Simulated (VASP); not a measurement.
Set up this calculation in VASP 6.6.1, as the native input.

```
Task                   : relaxation of cell and atoms
Functional             : PBE
Potentials or basis    : VASP PAW PBE potentials, release 64 (Mn_pv)
Cutoff                 : 500 eV
k mesh                 : 18 × 18 × 6
Occupations            : gaussian, width 0.1 eV
Spin                   : no spin polarisation
Dipole correction      : no
Further INCAR settings : ALGO = Normal; EDIFF = 1e-07; IBRION = 2; EDIFFG = -0.01; NSW = 80; ISIF = 3
```

The structure of Mn lies in POSCAR:

```
Mn
1.0
    2.5071124252      0.0000000000      0.0000000000
   -1.2535562126      2.1712230504      0.0000000000
    0.0000000000      0.0000000000      8.3262694980
Mn
4
Direct
    0.6666666667      0.3333333333      0.1325692709
    0.3333333333      0.6666666667      0.6325692709
    0.6666666667      0.3333333333      0.3674307291
    0.3333333333      0.6666666667      0.8674307291
```

This isn't the form of Mn at room conditions, which is a 58-atom cubic cell.

These files were run (other wordings do the same):

INCAR

```
  ALGO = Normal
  EDIFF = 1E-7
  EDIFFG = -0.01
  ENCUT = 500
  GGA = PE
  GGA_COMPAT = False
  IBRION = 2
  ISIF = 3
  ISMEAR = 0
  LASPH = True
  LCHARG = False
  LREAL = False
  LWAVE = False
  NELM = 120
  NELMIN = 4
  NSW = 80
  PREC = Accurate
  SIGMA = 0.1
```

KPOINTS

```
k-points
0
Gamma
  18 18 6
```

Potentials or basis: VASP PAW PBE potentials, release 64 (Mn_pv).

The run is started by

```bash
$ cat potpaw_PBE.64/Mn_pv/POTCAR > POTCAR
$ mpirun -np 1 vasp_std > vasp.out
```

Results of the run:

```json
{"Relaxed volume": "11.29 Å³/atom", "Relaxed cell": "a = 2.498 Å, b = 2.498 Å, c = 8.351 Å, α = 90.00°, β = 90.00°, γ = 120.00°", "Space group after relaxing (to 0.1 Å)": "P6_3/mmc (No. 194)", "Energy gained by relaxing": "4.6 meV/atom", "Ionic steps": "6", "Pressure after relaxing": "0.0 GPa", "Largest force after relaxing": "0.004 eV/Å"}
```

Caveat: the highest band isn't always empty, so the run may have too few bands; atoms lie so close that the PAW spheres overlap strongly, which falsifies energies and pressures; the run has no spin polarisation.

Wall time 10 min on 1 thread of Oxide Virtual Turin-like Processor, on a shared host, peak memory 0.23 GiB.

Checking the settings:

The output of the VASP run above holds a warning:

```
Your highest band is occupied at some k-points! Unless you are
performing a calculation for an insulator or semiconductor, without
unoccupied bands, you have included TOO FEW BANDS!! Please increase
the parameter NBANDS in file INCAR to ensure that the highest band
is unoccupied at all k-points. It is always recommended to include
a few unoccupied bands to accelerate the convergence of
molecular-dynamics runs (even for insulators or semiconductors),
since the presence of unoccupied bands improves wavefunction
prediction and helps to suppress 'band-crossings'.
```

With 31 bands the highest one wasn't always empty. A run without an empty band can't tell whether further states should be occupied, and if they should, its results are off.

So the calculation was run again with this line in the INCAR, all else as before:

```
NBANDS = 44
```

The warning no longer appears.

|  | first run | second run |
| --- | --- | --- |
| relaxed volume per atom (Å³) | 11.29 | 11.29 |
| relaxed length of the first cell vector (Å) | 2.498 | 2.499 |
| relaxed length of the third cell vector (Å) | 8.351 | 8.350 |

Here the values hardly move, which could only be known by checking.

Both runs used VASP 6.6.1, the later one in a build with local bug fixes. The second took 5.9 min on one core of an Intel Xeon 6975P-C, on a shared host.
